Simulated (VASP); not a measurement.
Si2Ge: relaxation of cell and atoms with PBE

The system is Si2Ge.

```
Si Ge
1.0
     4.32345    0.00000    0.00000
    -2.16173    3.74422    0.00000
     0.00000    0.00000    5.27272
Si Ge
4 2
Cartesian
  0.0000 0.0000 2.6364
  0.0000 0.0000 0.0000
  2.1617 1.2481 1.3182
  0.0000 2.4961 3.9545
  2.1617 1.2481 3.9545
  0.0000 2.4961 1.3182
```

The cell was built by a generator and needn't be a form met in nature.

* Program: VASP 6.6.1
* Task: relaxation of cell and atoms
* Functional: PBE
* Potentials or basis: VASP PAW PBE potentials, release 64 (Si, Ge_d)
* Cutoff: 520 eV
* k mesh: 5 × 5 × 3
* Occupations: gaussian, width 0.15 eV
* Spin: no spin polarisation
* Further INCAR settings: PREC = Normal; ALGO = Fast; EDIFF = 0.0001; IBRION = 2; EDIFFG = -0.08; NSW = 24; ISIF = 3

```
Relaxed volume                         : 16.31 Å³/atom
Relaxed cell                           : a = 4.521 Å, b = 4.521 Å, c = 5.529 Å, α = 90.00°, β = 90.00°, γ = 120.00°
Space group after relaxing (to 0.05 Å) : P6_3/mmc (No. 194)
Energy gained by relaxing              : 92.1 meV/atom
Ionic steps                            : 6
Pressure after relaxing                : 0.4 GPa
```

Stress tensor (GPa, compression positive):
```
 0.63  0.00  0.00
 0.00  0.63  0.00
 0.00  0.00 -0.06
```

Step by step:
```
step  energy change (eV)  largest force (eV/Å)  pressure (GPa)  volume (Å³)
   1              0.0000                0.0000           14.40        85.35
   2             -0.5069                0.0000           -3.70       102.14
   3             -0.5489                0.0000            0.49        98.07
   4             -0.5485                0.0000           -0.45        98.42
   5             -0.5529                0.0000            0.83        97.80
   6             -0.5528                0.0000            0.40        97.87
```

Final structure:
```xyz
6
Lattice="4.5209 0.0000 0.0000 -2.2604 3.9152 0.0000 0.0000 0.0000 5.5292" Properties=species:S:1:pos:R:3 pbc="T T T"
Si    0.0000    0.0000    2.7646
Si    0.0000    0.0000    0.0000
Si    2.2604    1.3051    1.3823
Si    0.0000    2.6101    4.1469
Ge    2.2604    1.3051    4.1469
Ge    0.0000    2.6101    1.3823
```

Levels at points of the mesh, in eV from the Fermi level:
```csv
k point,band 18,band 19,band 20,band 21,band 22,band 23,band 24,band 25,band 26
"(0.00, 0.00, 0.00)",-3.69,-3.69,-0.97,-0.97,-0.87,-0.87,-0.42,-0.28,0.66
```

Run time: 36 s on 1 thread of Intel(R) Xeon(R) Platinum 8488C (Sapphire Rapids) (shared host), peak memory 0.15 GiB.

Caveat: the k mesh is coarse (spacing up to 0.40 Å⁻¹), so the values aren't converged; the bands computed are all filled at some k points, so no gap is given; the relaxation stopped at a loose force limit of 0.08 eV/Å, so its end isn't a converged minimum.

A closer look at the VASP input:

The output of the VASP run above holds a warning:

```
Your highest band is occupied at some k-points! Unless you are
performing a calculation for an insulator or semiconductor, without
unoccupied bands, you have included TOO FEW BANDS!! Please increase
the parameter NBANDS in file INCAR to ensure that the highest band
is unoccupied at all k-points. It is always recommended to include
a few unoccupied bands to accelerate the convergence of
molecular-dynamics runs (even for insulators or semiconductors),
since the presence of unoccupied bands improves wavefunction
prediction and helps to suppress 'band-crossings'.
```

With 26 bands the highest one wasn't always empty. A run without an empty band can't tell whether further states should be occupied, and if they should, its results are off.

The run was repeated with this line in the INCAR, all else as before:

```
NBANDS = 37
```

The warning no longer appears.

|  | first run | second run |
| --- | --- | --- |
| relaxed volume per atom (Å³) | 16.31 | 16.31 |
| relaxed length of the first cell vector (Å) | 4.521 | 4.523 |
| relaxed length of the third cell vector (Å) | 5.529 | 5.525 |

Here the values hardly move, which could only be known by checking.

Both runs used VASP 6.6.1, the later one in a build with local bug fixes. The second took 38 s on one core of an Intel Xeon 6975P-C, on a shared host.

The run was launched with:

```sh
cat potpaw_PBE.64/Si/POTCAR potpaw_PBE.64/Ge_d/POTCAR > POTCAR
mpirun -np 1 vasp_std > vasp.out
```
